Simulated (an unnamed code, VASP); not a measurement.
**ZnSe in two plane-wave programs**

Aim: how closely do two programs agree when they are given the same cell, functional and k mesh? The cell is taken from a series of runs on this material, whose earlier steps may have relaxed, scaled, displaced or heated it; both programs get it as it stands.

Method: plane waves, with VASP 6.6.1 beside it; PBEsol, in the unnamed code.

### 1. Set-up

The cell holds 2 atoms: 1 Zn and 1 Se. Cell: a = 4.031 Å, b = 4.031 Å, c = 24.200 Å, α = 90.0°, β = 90.0°, γ = 120.0°. Vacuum lies along c.

### 2. The unnamed code: zone-centre phonons, PBEsol, pair 1

The unnamed code runs on its PAW soft_1 files.

Second derivatives magnify differences that forces hide, and they need a tight electronic threshold.

The input, input.yaml:

```yaml
crystal:
  lattice:
    - [4.0314105662, 0.0, 0.0]
    - [-2.0157052831, 3.4913039634, 0.0]
    - [0.0, 0.0, 24.2]
  atoms:
    - { symbol: Zn, position: [0.3333333333, 0.6666666667, 0.4170930922] }
    - { symbol: Se, position: [0.6666666667, 0.3333333333, 0.4093531888] }
  periodic: [true, true, false]
kpoints:
  mp_grid: { grid: [9, 9, 1] }
hamiltonian:
  xc: pbesol
  pseudopotentials: { kind: paw, paw: { folder: soft_1 }, xc_functional: pbe }
scf:
  occupations: { method: fixed }
output:
  eigenvalues: true
phonons:
  method: dfpt
```

Started as:

```bash
> dft run input.yaml --threads 4 --pin off --max-ram 16384MiB --backend cpu --events-out ev --progress --plain --runs-dir out
```

Numbers of over 12 decimals in the logs are rounded to 6 here.

What it wrote:

```text
Engine: dft, aarch64-unknown-linux-gnu
Pseudopotentials: kind: paw
Pseudopotential: Zn, paw, valence charge 12, recommended cutoff 420 eV (normal), soft_1/Zn.paw
Pseudopotential: Se, paw, valence charge 16, recommended cutoff 420 eV (normal), soft_1/Se.paw
Functional definition: PBEsol
  exchange = pbesol_x
  correlation = pbesol_c
Crystal: 2 atoms, lattice volume = 340.612 Å³
Basis set: ecut = 420 eV, 6693 PW (Γ), exchange–correlation on 54×54×324 points (8 copies of the dense FFT grid, shifted against one another)
Bands: 18, of which v1, the nominal top of the filled ones, is band 14 counted from 1 (13 counted from 0)
Symmetry: 6 space group operations
k-points: 25 of 81 (irreducible under 2 space group operations, time reversal used)
Non-local potential: Zn, projectors of the file, l = 0: 2, l = 1: 2, l = 2: 3, l = 3: 1
Non-local potential: Se, projectors of the file, l = 0: 2, l = 1: 2, l = 2: 3, l = 3: 1
PAW form: soft (Blöchl's): semilocal exchange-correlation on the pseudo side does not see the compensation charge
PAW frozen core: Zn, regenerated for the run's functional, and the local potential with it (the file was generated under x = pbe(κ = 0.804, μ = 0.219515), c = pbe(β = 0.066725))
PAW frozen core: Se, regenerated for the run's functional, and the local potential with it (the file was generated under x = pbe(κ = 0.804, μ = 0.219515), c = pbe(β = 0.066725))
PAW one-centre angular grid: Zn, 590 points (default); XC on 64 Gauss nodes
PAW one-centre angular grid: Se, 590 points (default); XC on 64 Gauss nodes
Initial density: superposition of atomic densities (neutral atoms: chi_scale 0, normalization atom)
Initial wavefunctions: pseudopotential atomic-orbital guess
Functional: x = pbesol(κ = 0.804, μ = 0.123457), c = pbesol(β = 0.046)
SCF iter   1: F=—  HF=-8706.288911 eV  |F-HF|=—  |Δ(HF+E_count)|=         —  Δρ=1.59e-2  dr2=1.43e0  ethr=3.10e-3  ⟨swp⟩=6.1  Hψ=2361  notcnv=0  defer=44
preconditioner: auto → none  [insulator: Δε(μ)=2.223 eV  Ē_g=10.608 eV  n_scr=12 (ndim 8)  ℏωp=8.5 eV  f_vac=0.811  ε∞_Penn≈1.6]
SCF iter   2: F=—  HF=-8705.940590 eV  |F-HF|=—  |Δ(HF+E_count)|=   3.48e-1  Δρ=1.22e-2  dr2=3.27e-1  ethr=3.10e-3  ⟨swp⟩=3.8  Hψ=1105  notcnv=0  defer=48
SCF iter   3: F=—  HF=-8705.839857 eV  |F-HF|=—  |Δ(HF+E_count)|=   1.01e-1  Δρ=3.23e-3  dr2=3.61e-2  ethr=1.17e-3  ⟨swp⟩=3.3  Hψ=1071  notcnv=0  defer=50
SCF iter   4: F=—  HF=-8705.834755 eV  |F-HF|=—  |Δ(HF+E_count)|=   5.10e-3  Δρ=1.50e-3  dr2=7.26e-3  ethr=1.29e-4  ⟨swp⟩=3.4  Hψ=1167  notcnv=0  defer=50
SCF iter   5: F=—  HF=-8705.834277 eV  |F-HF|=—  |Δ(HF+E_count)|=   4.78e-4  Δρ=6.21e-4  dr2=1.07e-3  ethr=2.59e-5  ⟨swp⟩=3.8  Hψ=784  notcnv=0  defer=50
SCF iter   6: F=—  HF=-8705.834181 eV  |F-HF|=—  |Δ(HF+E_count)|=   9.56e-5  Δρ=1.11e-4  dr2=9.00e-5  ethr=3.82e-6  ⟨swp⟩=3.6  Hψ=948  notcnv=0  defer=50
SCF iter   7: F=—  HF=-8705.834171 eV  |F-HF|=—  |Δ(HF+E_count)|=   1.05e-5  Δρ=5.41e-5  dr2=5.08e-6  ethr=3.21e-7  ⟨swp⟩=2.6  Hψ=750  notcnv=0  defer=50
SCF iter   8: F=—  HF=-8705.834171 eV  |F-HF|=—  |Δ(HF+E_count)|=   8.38e-7  Δρ=1.27e-5  dr2=4.57e-7  ethr=1.81e-8  ⟨swp⟩=3.0  Hψ=909  notcnv=0  defer=47
SCF iter   9: F=—  HF=-8705.834198 eV  |F-HF|=—  |Δ(HF+E_count)|=   2.65e-5  Δρ=3.22e-6  dr2=3.23e-8  ethr=1.63e-9  ⟨swp⟩=2.4  Hψ=877  notcnv=0  defer=48
SCF iter  10: F=—  HF=-8705.834198 eV  |F-HF|=—  |Δ(HF+E_count)|=   2.54e-8  Δρ=6.43e-7  dr2=1.04e-9  ethr=1.15e-10  ⟨swp⟩=2.6  Hψ=839  notcnv=0  defer=48
SCF iter  11: F=-8705.834198 eV  HF=-8705.834198 eV  |F-HF|=0.00e0  |Δ(HF+E_count)|=  5.46e-11  Δρ=7.56e-8  dr2=1.02e-11  ethr=1.00e-12  ⟨swp⟩=17.3  Hψ=4989  notcnv=0
SCF 1 converged in 11 iterations: F = -8705.834198 eV  dr2 = 1.02e-11
  greatest PAW one-centre occupation: 1.000 electrons in one spin orbital (limit 2), on the Se atom at site 1 (counted from 0), in its partial waves of l = 2
DFPT response loops at Γ: preconditioner auto → none (the input reference at scf.mixing.eps_inf says where Resta's filter doesn't serve); β = 0.50; Broyden in place of MSR1
SCF converged after 11 iterations
Free energy (F): -8705.834198 eV
Harris-Foulkes:  -8705.834198 eV  (|F-HF|=0.00e0)
Internal energy: -8705.834198 eV  (E = F + TS)
E sigma→0 (E₀):  -8705.834198 eV
Fermi energy:    -5.972952 eV
--- Per-component energies (eV) ---
  E_band       = -725.302380
  E_kinetic    = 258.160237
  E_local      = -32270.871188  (includes V_loc(G=0)·N_el)
  E_nonlocal   = 468.252312
  E_hartree    = 15784.241408
  E_xc         = -161.412676
  E_vxc        = -140.399817  (∫ρ·V_xc dr)
  E_paw        = -3946.362619  (= ΣΔE_a)
  E_vpaw       = -608.926373  (= ΣTr[D̂ρ^β])
  E_aug_tail   = -0.000618  (compensation charges beyond the density's cutoff)
  E_ewald      = 11160.353140
  E_core_change = 1.805808  (= ΣΔE_core)
  E_smearing   = -0.000000  (= −TS)
  E_closure    = -0.000000  (closes the sum)
  Σ components = -8705.834198   (vs F -8705.834198, Δ=0.00e0)
--- Band table (eV; the first three rows and the last of 25) ---
  k-point 0: bands = [... 10 lower, -11.8322, -7.5381, -5.9730, -5.9730, -4.0655, -0.7769 (-0.7787°), -0.1690, 0.3813]
  k-point 1: bands = [... 10 lower, -11.8259, -7.4382, -6.8871, -6.1852, -3.2257, -0.6443 (-0.6459°), -0.0752, 0.4293]
  k-point 2: bands = [... 10 lower, -11.8119, -8.3169, -7.0656, -6.6605, -2.3915, -0.5595 (-0.5597°), 0.0623, 0.6539]
  k-point 24: bands = [... 10 lower, -11.7650, -9.6828, -8.0298, -6.4100, -1.3697, -0.4863, 0.6223, 1.4113]
  ° read free of the cell's end (the report's vacuum.weakly_bound_levels)
--- Phonons (Γ-DFPT): 4 representative perturbations + reference, on 25 of 81 k-points (Σ response iterations 20) ---
  k mesh reduced under 2 symmetry operations, with k and −k counted as one. Each operation leaves every solved perturbation unchanged. A smaller set is not used because it would not reduce the number of displacements times k-points to solve
  ASR residual: 1.435e-4 → 0.000e0 eV/Å²; symmetrization residual: 2.900e-5 eV/Å²
  ASR residual per site (eV/Å²): 1.44e-4 2.63e-5
  Γ frequencies (cm⁻¹): 0.00 0.00 0.00 44.73 272.60 272.60
  non-analytic LO–TO correction: not included (Born effective charges unavailable; polar crystals: no LO–TO splitting at Γ)
```

It took 29 s on 4 threads of Arm Neoverse V2, shared host; peak memory 0.99 GiB.

The column dr2 measures how far the density is from self-consistency, as an energy; F and HF (Harris–Foulkes) agree once it is small.

### 3. VASP: zone-centre phonons, PBEsol, pair 1

The same cell, functional and mesh now go to VASP, with its own data sets.

Lines of VASP's logs that name or quote its potential files are left out.

The input, INCAR:

```
SYSTEM = ZnSe
PREC = Accurate
ENCUT = 500
EDIFF = 1E-08
NELM = 120
ISMEAR = 0
SIGMA = 0.01
LREAL = .FALSE.
ALGO = Normal
GGA = PS
NBANDS = 15
LORBIT = 11
LWAVE = .FALSE.
LCHARG = .FALSE.
ISIF = 2
LDIPOL = .TRUE.
IDIPOL = 3
DIPOL = 0.5 0.5 0.413
LVHAR = .TRUE.
IBRION = 8
LASPH = .TRUE.
GGA_COMPAT = .FALSE.
EFERMI = MIDGAP
NELMDL = -8
KPAR = 2
```

The input, POSCAR:

```
ZnSe
1.0
    4.0314105662      0.0000000000      0.0000000000
   -2.0157052831      3.4913039634      0.0000000000
    0.0000000000      0.0000000000     24.2000000000
Zn Se
1 1
Direct
    0.3333333333      0.6666666667      0.4170930922
    0.6666666667      0.3333333333      0.4093531888
```

The input, KPOINTS:

```
Automatic mesh
0
Gamma
9 9 1
0 0 0
```

The projector-augmented-wave data sets are Zn and Se (PBE family, release 64).

Started as:

```bash
> mpirun -np 2 vasp_std
```

What it wrote:

```text
[banner, memory and clock lines left out]
running    2 mpi-ranks, on    1 nodes
 distrk:  each k-point on    1 cores,    2 groups
 distr:  one band on    1 cores,    1 groups

 POSCAR found type information on POSCAR ZnSe
 POSCAR found :  2 types and       2 ions
|                                                                             |
|               ----> ADVICE to this user running VASP <----                  |
|                                                                             |
|     You enforced a specific xc type in the INCAR file but a different       |
|     [... a line on the potential file left out ...]
|     I HOPE YOU KNOW WHAT YOU ARE DOING!                                     |
|                                                                             |

 LDA part: xc-table for (Slater+PW92), standard interpolation
 POSCAR, INCAR and KPOINTS ok, starting setup
 FFT: planning ... GRIDC
 FFT: planning ... GRID_SOFT
 FFT: planning ... GRID
 WAVECAR not read
 entering main loop
       N       E                     dE             d eps       ncg     rms          rms(c)
DAV:   1     0.939239324277E+02    0.93924E+02   -0.59303E+03   360   0.806E+02
DAV:   2     0.501492414257E+01   -0.88909E+02   -0.85167E+02   439   0.181E+02
DAV:   3    -0.630521465426E+01   -0.11320E+02   -0.11268E+02   431   0.610E+01
DAV:   4    -0.659992075078E+01   -0.29471E+00   -0.29428E+00   423   0.107E+01
DAV:   5    -0.660454721067E+01   -0.46265E-02   -0.46255E-02   444   0.123E+00
DAV:   6    -0.660463850737E+01   -0.91297E-04   -0.91296E-04   451   0.185E-01
DAV:   7    -0.660464067301E+01   -0.21656E-05   -0.21656E-05   493   0.286E-02
DAV:   8    -0.660464073441E+01   -0.61397E-07   -0.61133E-07   458   0.511E-03    0.499E+00
DAV:   9    -0.617027492991E+01    0.43437E+00   -0.11672E+00   538   0.299E+01    0.374E+00
DAV:  10    -0.614451962061E+01    0.25755E-01   -0.43035E-01   472   0.478E+00    0.147E+00
DAV:  11    -0.614324863241E+01    0.12710E-02   -0.10106E-02   458   0.962E-01    0.311E-01
DAV:  12    -0.614301973420E+01    0.22890E-03   -0.31172E-03   487   0.747E-01    0.819E-02
DAV:  13    -0.614318332976E+01   -0.16360E-03   -0.55930E-04   496   0.360E-01    0.428E-02
DAV:  14    -0.614324482009E+01   -0.61490E-04   -0.18781E-04   472   0.140E-01    0.122E-02
[...]
DAV:  21    -0.614349899769E+01   -0.13282E-04   -0.31388E-07   402   0.211E-03    0.384E-04
DAV:  22    -0.614350183729E+01   -0.28396E-05   -0.38955E-08   387   0.144E-03    0.161E-04
DAV:  23    -0.614350398106E+01   -0.21438E-05   -0.46249E-08   359   0.796E-04    0.147E-04
DAV:  24    -0.614350468204E+01   -0.70098E-06   -0.12269E-08   408   0.487E-04    0.495E-05
DAV:  25    -0.614350494660E+01   -0.26456E-06   -0.34639E-09   387   0.218E-04    0.437E-05
DAV:  26    -0.614350503678E+01   -0.90182E-07   -0.33427E-10   362   0.133E-04    0.215E-05
DAV:  27    -0.614350505824E+01   -0.21462E-07    0.62683E-10   334   0.714E-05    0.746E-06
DAV:  28    -0.614350506625E+01   -0.80095E-08    0.87951E-10   313   0.486E-05
   1 F= -.61435051E+01 E0= -.61435051E+01  d E =0.000000E+00
 Linear response reoptimize wavefunctions to high precision
DAV:   1    -0.614350506646E+01   -0.20941E-09    0.99383E-10   313   0.329E-05
DAV:   2    -0.614350506654E+01   -0.75488E-10    0.10223E-09   334   0.845E-06
DAV:   3    -0.614350506649E+01    0.48203E-10    0.10217E-09   355   0.256E-06
 Linear response DOF=           4
 Linear response progress:
  Degree of freedom:   1/  4
       N       E                     dE             d eps       ncg     rms          rms(c)
RMM:   1    -0.211846497187E+00   -0.21185E+00   -0.11482E-02  1788   0.196E+00
RMM:   2    -0.210536459889E+00    0.13100E-02   -0.27578E-03  1889   0.396E-01    0.112E-01
RMM:   3    -0.210331083403E+00    0.20538E-03   -0.93505E-05  2052   0.661E-02    0.683E-02
RMM:   4    -0.210057607970E+00    0.27348E-03   -0.22679E-05  2213   0.330E-02    0.262E-03
RMM:   5    -0.210067765456E+00   -0.10157E-04   -0.87174E-07  2337   0.604E-03    0.161E-03
RMM:   6    -0.210077337869E+00   -0.95724E-05   -0.33521E-07  2451   0.294E-03    0.328E-04
RMM:   7    -0.210076198117E+00    0.11398E-05   -0.29705E-08  2435   0.644E-04    0.154E-04
RMM:   8    -0.210074636027E+00    0.15621E-05   -0.12213E-08  2369   0.456E-04    0.314E-05
RMM:   9    -0.210074665387E+00   -0.29359E-07   -0.18155E-09  2361   0.103E-04    0.171E-05
RMM:  10    -0.210074761543E+00   -0.96156E-07   -0.11219E-09  2405   0.475E-05    0.371E-06
RMM:  11    -0.210074756694E+00    0.48487E-08   -0.16431E-10  2477   0.140E-05    0.193E-06
 first order change of Fermi-energy  -0.97169E+00
 force on displaced ion       1 direction 1 : -10.009   0.001  -0.000
 Linear response progress:
  Degree of freedom:   2/  4
       N       E                     dE             d eps       ncg     rms          rms(c)
RMM:   1    -0.216551274347E+00   -0.21655E+00    0.44641E-02   595   0.236E+00
RMM:   2    -0.215138533871E+00    0.14127E-02   -0.31633E-03   658   0.370E-01    0.141E-01
RMM:   3    -0.211086845293E+00    0.40517E-02   -0.42097E-03   624   0.278E-01    0.530E-02
RMM:   4    -0.210115776709E+00    0.97107E-03   -0.16286E-03   674   0.176E-01    0.354E-02
RMM:   5    -0.210251125974E+00   -0.13535E-03   -0.17056E-04   645   0.613E-02    0.940E-03
RMM:   6    -0.210287417400E+00   -0.36291E-04   -0.31342E-05   679   0.248E-02    0.757E-03
RMM:   7    -0.210422853330E+00   -0.13544E-03   -0.31295E-05   678   0.189E-02    0.363E-03
RMM:   8    -0.210428976788E+00   -0.61235E-05   -0.26405E-06   631   0.562E-03    0.228E-03
RMM:   9    -0.210456837604E+00   -0.27861E-04   -0.13683E-05   661   0.920E-03    0.111E-03
RMM:  10    -0.210454260295E+00    0.25773E-05   -0.23270E-06   718   0.333E-03    0.709E-04
RMM:  11    -0.210447265228E+00    0.69951E-05   -0.21972E-06   701   0.309E-03    0.375E-04
RMM:  12    -0.210442154540E+00    0.51107E-05   -0.38646E-07   691   0.124E-03    0.151E-04
RMM:  13    -0.210439548930E+00    0.26056E-05   -0.96452E-08   677   0.628E-04    0.131E-04
RMM:  14    -0.210437377250E+00    0.21717E-05   -0.33494E-08   723   0.382E-04    0.351E-05
RMM:  15    -0.210437016104E+00    0.36115E-06   -0.30535E-09   674   0.135E-04    0.238E-05
RMM:  16    -0.210436875081E+00    0.14102E-06   -0.12286E-09   732   0.754E-05    0.881E-06
RMM:  17    -0.210436905468E+00   -0.30387E-07   -0.80040E-10   739   0.506E-05    0.721E-06
RMM:  18    -0.210437097777E+00   -0.19231E-06   -0.82631E-10   734   0.305E-05    0.503E-06
RMM:  19    -0.210437307580E+00   -0.20980E-06   -0.78637E-10   724   0.211E-05    0.334E-06
RMM:  20    -0.210437493372E+00   -0.18579E-06   -0.16731E-09   725   0.155E-05    0.110E-06
RMM:  21    -0.210437514748E+00   -0.21377E-07   -0.18707E-09   657   0.582E-06    0.754E-07
RMM:  22    -0.210437522174E+00   -0.74255E-08   -0.12339E-09   653   0.549E-06    0.430E-07
 first order change of Fermi-energy   0.76743E+00
 force on displaced ion       1 direction 3 :  -0.000   0.000  10.544
 Linear response progress:
  Degree of freedom:   3/  4
       N       E                     dE             d eps       ncg     rms          rms(c)
RMM:   1    -0.828366984424E-01   -0.82837E-01    0.12669E-01  2944   0.181E+00
RMM:   2    -0.820495730419E-01    0.78713E-03   -0.45648E-03  2047   0.563E-01    0.147E-01
RMM:   3    -0.823260174706E-01   -0.27644E-03   -0.40376E-04  2040   0.136E-01    0.793E-02
RMM:   4    -0.826897988040E-01   -0.36378E-03   -0.11392E-04  2236   0.595E-02    0.107E-02
RMM:   5    -0.827025186510E-01   -0.12720E-04   -0.58372E-06  2290   0.152E-02    0.540E-03
RMM:   6    -0.826937980372E-01    0.87206E-05   -0.33645E-07  2348   0.456E-03    0.208E-03
RMM:   7    -0.826972250588E-01   -0.34270E-05   -0.20949E-07  2218   0.152E-03    0.492E-04
RMM:   8    -0.827014386416E-01   -0.42136E-05    0.30607E-08  2358   0.664E-04    0.943E-05
RMM:   9    -0.827020874140E-01   -0.64877E-06   -0.32366E-08  2340   0.260E-04    0.301E-05
RMM:  10    -0.827021532752E-01   -0.65861E-07    0.13367E-08  2278   0.607E-05    0.103E-05
RMM:  11    -0.827022464907E-01   -0.93216E-07   -0.11574E-08  2288   0.350E-05    0.969E-06
RMM:  12    -0.827022370029E-01    0.94879E-08    0.40514E-09  2299   0.126E-05    0.866E-07
 first order change of Fermi-energy   0.97162E+00
 force on displaced ion       2 direction 1 :  -9.935   0.001   0.000
 Linear response progress:
  Degree of freedom:   4/  4
       N       E                     dE             d eps       ncg     rms          rms(c)
RMM:   1    -0.103495763961E+00   -0.10350E+00    0.39356E-02   875   0.118E+00
RMM:   2    -0.103182640179E+00    0.31312E-03   -0.12249E-03   637   0.255E-01    0.771E-02
RMM:   3    -0.102747018896E+00    0.43562E-03   -0.66696E-04   660   0.116E-01    0.405E-02
RMM:   4    -0.102784605346E+00   -0.37586E-04   -0.28270E-04   678   0.672E-02    0.155E-02
RMM:   5    -0.102931750212E+00   -0.14714E-03   -0.76401E-06   638   0.205E-02    0.722E-03
RMM:   6    -0.103072705965E+00   -0.14096E-03   -0.34659E-06   673   0.100E-02    0.274E-03
RMM:   7    -0.103161562755E+00   -0.88857E-04   -0.33362E-06   687   0.611E-03    0.162E-03
RMM:   8    -0.103218499608E+00   -0.56937E-04   -0.14097E-06   682   0.388E-03    0.828E-04
RMM:   9    -0.103228760928E+00   -0.10261E-04   -0.14073E-06   650   0.291E-03    0.460E-04
RMM:  10    -0.103228381175E+00    0.37975E-06   -0.32735E-07   700   0.120E-03    0.279E-04
RMM:  11    -0.103222371437E+00    0.60097E-05   -0.43841E-07   681   0.128E-03    0.151E-04
RMM:  12    -0.103219313290E+00    0.30581E-05   -0.39578E-08   675   0.385E-04    0.780E-05
RMM:  13    -0.103215006859E+00    0.43064E-05   -0.54339E-08   701   0.400E-04    0.381E-05
RMM:  14    -0.103213191803E+00    0.18151E-05   -0.97851E-09   716   0.183E-04    0.218E-05
RMM:  15    -0.103212836071E+00    0.35573E-06   -0.13613E-09   714   0.685E-05    0.913E-06
RMM:  16    -0.103212602637E+00    0.23343E-06   -0.12633E-09   722   0.383E-05    0.366E-06
RMM:  17    -0.103212611590E+00   -0.89524E-08   -0.19427E-09   691   0.232E-05    0.328E-06
 first order change of Fermi-energy  -0.36470E+00
 force on displaced ion       2 direction 3 :   0.000  -0.000  -5.632
 Linear response finished
```

### Rerun: the dipole correction in a response run

The input of VASP's phonon run in step 3 combines linear response (IBRION = 8) with the dipole correction (LDIPOL). VASP doesn't warn of that, but in this version the combination can spoil the modes that move atoms along the normal. The modes show it: a free slab can be moved in any direction at no cost, so three of them must be zero, yet only two lie within 10 cm⁻¹ of zero.

The rerun leaves the dipole correction out. Changes to INCAR:

```diff
-LDIPOL = .TRUE.
-IDIPOL = 3
-DIPOL = 0.5 0.5 0.413
-LVHAR = .TRUE.
```

The runs side by side:

| run | LDIPOL |
| --- | --- |
| first run | on |
| rerun | off |
| finite displacements | on |

The modes in cm⁻¹, with imaginary ones negative and each column sorted, so that a row need not be the same vibration throughout:

| no. | first run | rerun | finite displacements | unnamed code, unchanged |
| --- | --- | --- | --- | --- |
| 1 | -212.6 | -0.9 | -0.3 | 0.0 |
| 2 | -0.5 | -0.5 | -0.3 | 0.0 |
| 3 | -0.5 | -0.5 | 0.0 | 0.0 |
| 4 | 144.0 | 41.7 | 41.9 | 44.7 |
| 5 | 275.4 | 275.4 | 275.3 | 272.6 |
| 6 | 275.4 | 275.4 | 275.3 | 272.6 |

Finite displacements (IBRION = 6) are an independent check, and do work with the dipole correction. Row by row, the rerun and that check differ by at most 0.6 cm⁻¹. The first run was on 2 MPI ranks of Intel Xeon 6975P-C (Granite Rapids), shared host. The new runs used another build of VASP 6.6.1, on 2 MPI ranks of AMD EPYC (Zen 4) in a virtual machine, shared host.

Row by row, the first run and the rerun differ most at no. 1 (-212.6 against -0.9 cm⁻¹) and no. 4 (144.0 against 41.7 cm⁻¹). Row by row, the rerun and the unnamed code differ by at most 3.1 cm⁻¹. These values supersede the first ones. Other numbers and conclusions above still rest on the first settings, and may be off too.

[end of part 1 of 2]

[Lines on the potential files, build, host, timing and source positions are cut from VASP's logs without a mark.]

[Logs are printed without paths, hosts, clocks, repeated set-up lines and the standing remarks that a program may print on its own settings, such as how far it seeks lower states.]

[Hosts, paths, dates, database ids (printed as entryN), source tags and the programs' standing remarks are cut or masked in the printed files.]

[VASP runs that did not converge can be left out without a line of their own.]
